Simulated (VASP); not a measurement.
## Mn3AgN in VASP: the effect of starting spin order

Crystal: Mn3AgN.

```
Ag Mn N
1.0
     4.01950    0.00000    0.00000
     0.00000    4.01950    0.00000
     0.00000    0.00000    4.01950
Ag Mn N
1 3 1
Direct
  0.00000 0.00000 0.00000
  0.50000 0.50000 0.00000
  0.50000 0.00000 0.50000
  0.00000 0.50000 0.50000
  0.50000 0.50000 0.50000
```

Alike in all runs:

- Program: VASP 6.6.1
- Task: single point
- Functional: r2SCAN
- Potentials or basis: VASP PAW PBE potentials, release 64 (Ag, Mn_pv, N)
- Cutoff: 520 eV
- k mesh: 5 × 5 × 5
- Occupations: fermi-dirac, width 0.05 eV
- Hubbard terms: Ag d U = 5 eV, Mn d U = 6 eV

**Question.** One run gave: energy over the lowest run 3128.6 meV/atom; pressure -20.8 GPa; final net moment 0.00 μB; final largest site moment 0.00 μB. Which starting spin order did it use?
A. ferrimagnetic
B. ferromagnetic
C. antiferromagnetic
D. non-magnetic
E. random collinear

**Answer.** D.

```tsv
starting spin order	energy over the lowest run (meV/atom)	pressure (GPa)	final net moment (μB)	final largest site moment (μB)
non-magnetic	3128.6	-20.8	0.00	0.00
ferromagnetic	80.2	24.9	12.43	4.33
antiferromagnetic	0.0	26.2	4.29	4.43
ferrimagnetic	0.0	26.2	4.29	4.43
random collinear	82.3	24.1	-12.31	4.32
```

Caveats: the PAW data sets were made with another functional, which shifts forces and pressure a little; U without spin polarisation on a metal has little footing (some runs).

Time and hardware: 5 timed runs behind this (r2SCAN+U single point; inputs of 5 atoms) needed 6.5 to 19 min of wall time each (median 13 min), on one MPI rank of AMD EPYC 7571. Launch command: `mpirun -np 1 vasp_std > vasp.out`. The hosts were shared with other jobs.

A closer look at the VASP input:

The output of one of the VASP runs behind these results (Mn3AgN, r2SCAN+U, 5×5×5 mesh) holds a warning:

```
Your highest band is occupied at some k-points! Unless you are
performing a calculation for an insulator or semiconductor, without
unoccupied bands, you have included TOO FEW BANDS!! Please increase
the parameter NBANDS in file INCAR to ensure that the highest band
is unoccupied at all k-points. It is always recommended to include
a few unoccupied bands to accelerate the convergence of
molecular-dynamics runs (even for insulators or semiconductors),
since the presence of unoccupied bands improves wavefunction
prediction and helps to suppress 'band-crossings'.
```

With 35 bands the highest one wasn't always empty. A run without an empty band can't tell whether further states should be occupied, and if they should, its results are off.

So the calculation was run again with this line in the INCAR, and nothing else changed:

```
NBANDS = 49
```

The warning no longer appears.

|  | first run | second run |
| --- | --- | --- |
| energy per atom, σ → 0 (eV) | -13.3896 | -13.3917 |
| pressure (GPa) | 24.13 | 24.91 |
| size of the cell's net moment (μB) | 12.31 | 12.43 |

With the change the pressure rises by 0.78 GPa and the net moment rises by 0.12 μB. As far as this setting goes, the second run's values are the better ones. The other settings and the input cell are as before, and weren't tested.

Both runs used VASP 6.6.1, the later one in a build with local bug fixes that don't change this comparison. The second took 263 s on one core of an Intel Xeon 6975P-C, on a shared host.
